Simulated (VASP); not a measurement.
A run of VASP 6.6.1 is set up as follows.

INCAR

```
SYSTEM = SnO2
ALGO = Normal
EDIFF = 1E-8
ENCUT = 520
ISIF = 2
ISMEAR = 0
KPAR = 4
LASPH = .TRUE.
LCALCEPS = .TRUE.
LCHARG = .FALSE.
LMIXTAU = .TRUE.
LREAL = .FALSE.
LWAVE = .FALSE.
METAGGA = R2SCAN
NELM = 80
PREC = Accurate
SIGMA = 0.01
```

File KPOINTS:

```
k-points
0
G
  4 4 6
  0 0 0
```

POSCAR

```
SnO2
1.0
    4.7605737245      0.0000000000      0.0000000000
    0.0000000000      4.7605737245      0.0000000000
    0.0000000000      0.0000000000      3.2960826792
Sn O
2 4
Direct
    0.0000000000      0.0000000000      0.0000000000
    0.5000000000      0.5000000000      0.5000000000
    0.3069247111      0.3069247111      0.0000000000
    0.1930752889      0.8069247111      0.5000000000
    0.8069247111      0.1930752889      0.5000000000
    0.6930752889      0.6930752889      0.0000000000
```

Potentials or basis: VASP PAW PBE potentials, release 64 (Sn_d, O).

The run is started by

```bash
$ cat potpaw_PBE.64/Sn_d/POTCAR potpaw_PBE.64/O/POTCAR > POTCAR
$ mpirun -np 4 vasp_std > vasp.out
```

Task: What does it give for the electronic dielectric tensor (diagonal)?

Result: 4.06, 4.06, 4.43.

Task: Estimate the Born charges (mean of the diagonal).

Result: Sn +4.24; O -2.12 e.

Task: Estimate the band gap on the k mesh.

Result: 1.36 eV.

Electronic dielectric tensor:
```
4.06 0.00 0.00
0.00 4.06 0.00
0.00 0.00 4.43
```

Caveat: the cell differs from its parent crystal (uniaxial z strain +3.0%); the structure was generated, so it needn't be the stable form of SnO2; spin-orbit coupling is left out, which moves the levels of the heavy elements.

Time and hardware: the VASP run behind this (6 atoms in its input) took 51 min of wall time on 4 MPI ranks of virtual AMD Turin. The host was shared with other jobs.

Follow-up:

There is a warning in the output of the VASP run above:

```
One or more components of EFIELD_PEAD are too large for comfort. In
all probability, you are too near to the onset of Zener tunneling.
Possible SOLUTIONS:
) Choose a smaller electric field.
) Use a less dense grid of k-points.
```

The finite field is too strong for this gap and k mesh. Near the onset of Zener tunnelling the polarised state is no longer stable, and the response needn't be linear. A weaker field also needs a tight EDIFF, as the signal shrinks with it.

So the calculation was run again with this line in the INCAR, and nothing else changed:

```
EFIELD_PEAD = 0.002 0.002 0.002
```

The warning no longer appears.

|  | first run | second run |
| --- | --- | --- |
| electronic dielectric constant, mean of the diagonal | 4.18 | 4.15 |
| largest Born charge in size, mean of the diagonal (e) | 4.24 | 4.24 |

Here the values hardly move, which could only be known by checking.

Both runs used VASP 6.6.1, the later one in a build with local bug fixes. The second took 18 min on one core of an Intel Xeon 6975P-C, on a shared host.
